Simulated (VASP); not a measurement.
# TePb (Fm-3m) in VASP: G0W0 quasiparticle levels with PBE

Aim: the G0W0 quasiparticle levels of TePb with PBE.

Program: VASP 6.6.1. These are calculated values, not measurements. Logs are shortened: lines on timing, memory, paths and dates and some standing lists are left out, and cuts for length are marked.

**1. The cell of the first run**

It takes space group Fm-3m (No. 225, cubic). Conventional cell: a = 6.536 Å, b = 6.536 Å, c = 6.536 Å, α = 90.00°, β = 90.00°, γ = 90.00°. Te (site symmetry m-3m) has 6 Pb at 3.27 Å within 4.3 Å. Within 4.3 Å of Pb (site symmetry m-3m) lie 6 Te at 3.27 Å.

**2. G0W0 quasiparticle levels, PBE**

POSCAR

```
TePb
1.0
    0.0000000000      3.2678555508      3.2678555508
    3.2678555508      0.0000000000      3.2678555508
    3.2678555508      3.2678555508      0.0000000000
Te Pb
1 1
Direct
    0.5000000000      0.5000000000      0.5000000000
    0.0000000000      0.0000000000      0.0000000000
```

INCAR.step1

```
PREC = Accurate
ENCUT = 500
EDIFF = 1E-8
ISMEAR = 0
SIGMA = 0.01
LREAL = False
LASPH = True
NELM = 100
ALGO = Normal
LWAVE = True
LCHARG = False
GGA = PE
```

INCAR.step2

```
PREC = Accurate
ENCUT = 500
EDIFF = 1E-8
ISMEAR = 0
SIGMA = 0.01
LREAL = False
LASPH = True
NELM = 1
ALGO = Exact
LWAVE = True
LCHARG = False
GGA = PE
NBANDS = 41
LOPTICS = True
ISTART = 1
```

INCAR.step3

```
PREC = Accurate
ENCUT = 500
EDIFF = 1E-8
ISMEAR = 0
SIGMA = 0.01
LREAL = False
LASPH = True
ALGO = EVGW0
LWAVE = False
LCHARG = False
GGA = PE
NELMGW = 1
NBANDS = 41
ENCUTGW = 60
NOMEGA = 48
PRECFOCK = Fast
ISTART = 1
NBANDSGW = 19
```

KPOINTS

```
regular mesh
0
Gamma
  2 2 2
```

Potentials or basis: VASP PAW PBE potentials, release 64 (Te_GW, Pb_d_GW).

On the command line:

```
$ cat potpaw_PBE.64/Te_GW/POTCAR potpaw_PBE.64/Pb_d_GW/POTCAR > POTCAR
$ cp INCAR.step1 INCAR
$ mpirun -np 1 vasp_std > vasp.out
$ cp INCAR.step2 INCAR
$ mpirun -np 1 vasp_std > vasp.out
$ cp INCAR.step3 INCAR
$ mpirun -np 1 vasp_std > vasp.out
```

OUTCAR:

```text
PREC = Accurate
   ENCUT = 500
   EDIFF = 1E-8
   ISMEAR = 0
   LREAL = False
   LASPH = True
   GGA = PE
   NELMGW = 1
   ENCUTGW = 60
   PRECFOCK = Fast
   ISTART = 1

 ion  position               nearest neighbor table
   1  0.500  0.500  0.500-   2 3.27   2 3.27   2 3.27   2 3.27   2 3.27   2 3.27
   2  0.000  0.000  0.000-   1 3.27   1 3.27   1 3.27   1 3.27   1 3.27   1 3.27

  LATTYP: Found a face centered cubic cell.
 ALAT       =     6.5357111016

  Lattice vectors:

 A1 = (   0.0000000000,   3.2678555508,   3.2678555508)
 A2 = (   3.2678555508,   0.0000000000,   3.2678555508)
 A3 = (   3.2678555508,   3.2678555508,   0.0000000000)

Analysis of symmetry for initial positions (statically):
=====================================================================
 Subroutine PRICEL returns:
 Original cell was already a primitive cell.

 Routine SETGRP: Setting up the symmetry group for a
 face centered cubic supercell.

 Subroutine GETGRP returns: Found 48 space group operations
 (whereof 48 operations were pure point group operations)
 out of a pool of 48 trial point group operations.

The static configuration has the point symmetry O_h .

Analysis of symmetry for dynamics (positions and initial velocities):
=====================================================================
 Subroutine PRICEL returns:
 Original cell was already a primitive cell.

 Routine SETGRP: Setting up the symmetry group for a
 face centered cubic supercell.

 Subroutine GETGRP returns: Found 48 space group operations
 (whereof 48 operations were pure point group operations)
 out of a pool of 48 trial point group operations.

The dynamic configuration has the point symmetry O_h .

 Subroutine INISYM returns: Found 48 space group operations
 (whereof 48 operations are pure point group operations),
 and found     1 'primitive' translations

----------------------------------------------------------------------------------------

                                     Primitive cell

  volume of cell :      69.7941

  direct lattice vectors                    reciprocal lattice vectors
     0.000000000  3.267855551  3.267855551    -0.153005539  0.153005539  0.153005539
     3.267855551  0.000000000  3.267855551     0.153005539 -0.153005539  0.153005539
     3.267855551  3.267855551  0.000000000     0.153005539  0.153005539 -0.153005539
[... 36 lines left out ...]

 Found      3 irreducible k-points:

 Following reciprocal coordinates:
            Coordinates               Weight
  0.000000  0.000000  0.000000      1.000000
  0.500000  0.000000  0.000000      4.000000
  0.500000  0.500000  0.000000      3.000000
   k-points           NKPTS =      3   k-points in BZ     NKDIM =      8   number of bands    NBANDS=     41
   number of dos      NEDOS =    301   number of ions     NIONS =      2
   total plane-waves  NPLWV =  46656
   dimension x,y,z NGX =    36 NGY =   36 NGZ =   36
   dimension x,y,z NGXF=    72 NGYF=   72 NGZF=   72
   ions per type =               1   1
   NGX,Y,Z   is equivalent  to a cutoff of  12.95, 12.95, 12.95 a.u.
   NGXF,Y,Z  is equivalent  to a cutoff of  25.90, 25.90, 25.90 a.u.
 SYSTEM =  unknown system
   PREC   = accura    normal or accurate (medium, high low for compatibility)
   ISTART =      1    job   : 0-new  1-cont  2-samecut
   ICHARG =      0    charge: 1-file 2-atom 10-const
   ISPIN  =      1    spin polarized calculation?
   LNONCOLLINEAR =      F non collinear calculations
   LSORBIT =      F    spin-orbit coupling
   LASPH  =      T    aspherical Exc in radial PAW
   ENCUT  =  500.0 eV  36.75 Ry    6.06 a.u.   8.43  8.43  8.43*2*pi/ulx,y,z
   NELM   =     60;   NELMIN=  2; NELMDL=  0     # of ELM steps
   EDIFF  = 0.1E-07   stopping-criterion for ELM
   LREAL  =      F    real-space projection
   EDIFFG = 0.1E-06   stopping-criterion for IOM
   NSW    =      0    number of steps for IOM
   IBRION =     -1    ionic relax: 0-MD 1-quasi-New 2-CG
   NFREE  =      0    steps in history (QN), initial steepest desc. (CG)
   ISIF   =      0    stress and relaxation
   ISYM   =      3    0-nonsym 1-usesym 2-fastsym
   POTIM  = 0.5000    time-step for ionic-motion
   TEBEG  =    0.0;   TEEND  =   0.0 temperature during run
   PSTRESS=    0.0 pullay stress
   NELECT =      22.0000    total number of electrons
   NUPDOWN=      -1.0000    fix difference up-down
   EMIN   =  10.00;   EMAX   =-10.00  energy-range for DOS
   EFERMI =   0.00;   METHOD = LEGACY
   ISMEAR =     0;   SIGMA  =   0.01  broadening in eV -4-tet -1-fermi 0-gaus
   EFERMI_NEDOS =   21; number of points for ismear=-14 and -15
   IALGO  =     38    algorithm
   IMIX   =      4    mixing-type and parameters
     AMIX     =   0.40;   BMIX     =  1.00
     AMIX_MAG =   1.60;   BMIX_MAG =  1.00
  volume/ion in A,a.u.               =      34.90       235.50
  Fermi-wavevector in a.u.,A,eV,Ry     =   1.114148  2.105434 16.889262  1.241326
  Thomas-Fermi vector in A             =   2.250740
   LORBIT       =      0    0 simple, 1 ext, 2 COOP (PROOUT), +10 PAW based schemes
   GGA     = PE    functional components
   LHFCALC =     T    Hartree Fock is set to
   PRECFOCK=fast      Normal, Fast or Accurate (Low or Medium for compatibility)
   ENCUT4O =  -1.0   cutoff for four orbital integrals eV
   NKREDX  =     1    reduce k-point grid by
   NKREDY  =     1    reduce k-point grid by
   NKREDZ  =     1    reduce k-point grid by
   AEXX    =    1.0000 exact exchange contribution
   HFSCREEN=    0.0000 screening length (either q_TF or 0.3 A-1)
   HFSCREENC=   0.0000 screening length for correlation (either q_TF or 0.3 A-1)
   ENCUTFOCK=  -1.0 apply spherical cutoff to Coloumb kernel
   IVDW    =     0    specifies the selected vdW correction
   LEPSILON=     F    determine dielectric tensor
   LRPA    =     F    only Hartree local field effects (RPA)
   LRPAFORCE           =     F    calculate RPA forces
   ENCUTGW             =  60.0    cutoff for response function in eV
   ENCUTGWSOFT         =  48.0    soft cutoff for Coulomb kernel in GW response function in eV
   ENCUTLF             =  -1.0    cutoff for local field effects
   NELMGW              =     1    number of iterations in solving QP/BSE equation
   NELMHF              =     1    number of iterations in the inner HF iteration
   NKREDLFX            =     1    NKREDLFY  =   1   NKREDLFZ  =   1
 non-spin polarized calculation
 Gauss-broadening in eV      SIGMA  =   0.01
  energy-cutoff  :      500.00
  volume of cell :       69.79
 maximum number of plane-waves:      1807
 NGX is ok and might be reduce to    36
  NGX = 18; NGY = 18; NGZ = 18
   NGX = 17   NGY = 17   NGZ = 17
 maximum number of plane-waves:        80
 NGX is ok and might be reduce to    12

 QP shifts <psi_nk| G(iteration)W_0 |psi_nk>: iteration 1
 for sc-GW calculations column KS-energies equals QP-energies in previous step
 and V_xc(KS)=  KS-energies - (<T + V_ion + V_H > + <T+V_H+V_ion>^1  + <V_x>^1)

 k-point   1 :       0.0000    0.0000    0.0000
  band No.  KS-energies  QP-energies   sigma(KS)   V_xc(KS)     V^pw_x(r,r')   Z            occupation Imag(sigma)

      1    -135.9588    -164.1277     -29.8198       5.4444     -36.1981       0.7988       2.0000       1.0605
      2     -13.2741     -21.6755     -20.1074      -9.8446     -25.2890       0.8186       2.0000       0.9887
      3     -13.2741     -21.6755     -20.1074      -9.8446     -25.2890       0.8186       2.0000       0.9887
      4     -13.2741     -21.6755     -20.1074      -9.8446     -25.2890       0.8186       2.0000       0.9887
      5     -13.2703     -21.6354     -20.1284      -9.8762     -25.3712       0.8159       2.0000       1.0132
      6     -13.2703     -21.6354     -20.1284      -9.8762     -25.3712       0.8159       2.0000       1.0132
[... 44 lines left out ...]
      5     -13.2523     -21.6422     -20.1449      -9.8525     -25.3193       0.8152       2.0000       0.9811
      6     -13.2523     -21.6422     -20.1449      -9.8525     -25.3193       0.8152       2.0000       0.9811
[... 11 lines left out ...]
     18      14.6364      15.4293      -7.0416      -7.9729      -2.8831       0.8515       0.0000      -0.9285
     19      15.3081      16.3103      -6.5956      -7.7779      -2.2041       0.8477       0.0000      -0.9415
```

OUTCAR.step1:

```text
PREC = Accurate
   ENCUT = 500
   EDIFF = 1E-8
   ISMEAR = 0
   LREAL = False
[... 252 lines left out ...]
      3.26786      3.26786      3.26786         0.000000      0.000000      0.000000
      0.00000      0.00000      0.00000         0.000000      0.000000     -0.000000
 -----------------------------------------------------------------------------------
    total drift:                               -0.000000      0.000000      0.000000

  FREE ENERGIE OF THE ION-ELECTRON SYSTEM (eV)
  ---------------------------------------------------
  free  energy   TOTEN  =        -5.9468374551 eV

  energy  without entropy=       -5.9468374551  energy(sigma->0) =       -5.94683746
```

It took 83 s on 1 thread of Intel Xeon Platinum 8488C (Sapphire Rapids), shared host; peak memory 0.6 GiB.

What came out:

```
Band gap on the k mesh, mean-field level : 0.65 eV, direct
Quasiparticle gap                        : 1.21 eV
Least direct quasiparticle gap           : 1.21 eV
```

Caveat: the k points lie up to 0.83 Å⁻¹ apart; screening cutoff and mesh are small and nothing is extrapolated, so the quasiparticle values aren't converged; spin-orbit coupling is left out, which moves the levels of the heavy elements.

Checking the settings:

There is a warning in the output of the VASP run above:

```
Automatic setting of frequency mesh for GW failed. Frequency mesh
properly not suitable for determining QP energies. Consider
increasing number of kpoints.
```

The frequency grid, with NOMEGA = 48 and OMEGAMAX left to VASP, is too coarse for a Kohn–Sham gap of 0.65 eV. The warning speaks of k-points, but it appears when OMEGAMAX/NOMEGA is more than about half the Kohn–Sham gap, and a denser frequency grid ends it on the same k mesh.

The run was repeated with these lines in the INCAR, all else as before:

```
NOMEGA = 112
OMEGAMAX = 30
```

The warning no longer appears. A third run, with NOMEGA = 208, tests whether that is enough.

|  | first run | second run | third run |
| --- | --- | --- | --- |
| quasiparticle gap (eV) | 1.21 | 0.87 | 0.87 |

The coarse grid made the gap 0.34 eV too wide. Refining further doesn't move it, so about 0.87 eV is the value to keep from these settings. The k mesh, the bands and the response cutoff are unchanged, so this says nothing about their convergence.

All runs used VASP 6.6.1, the later ones in a build with local bug fixes that don't change this comparison. The second took 38 s on one core of an Intel Xeon 6975P-C, on a shared host.
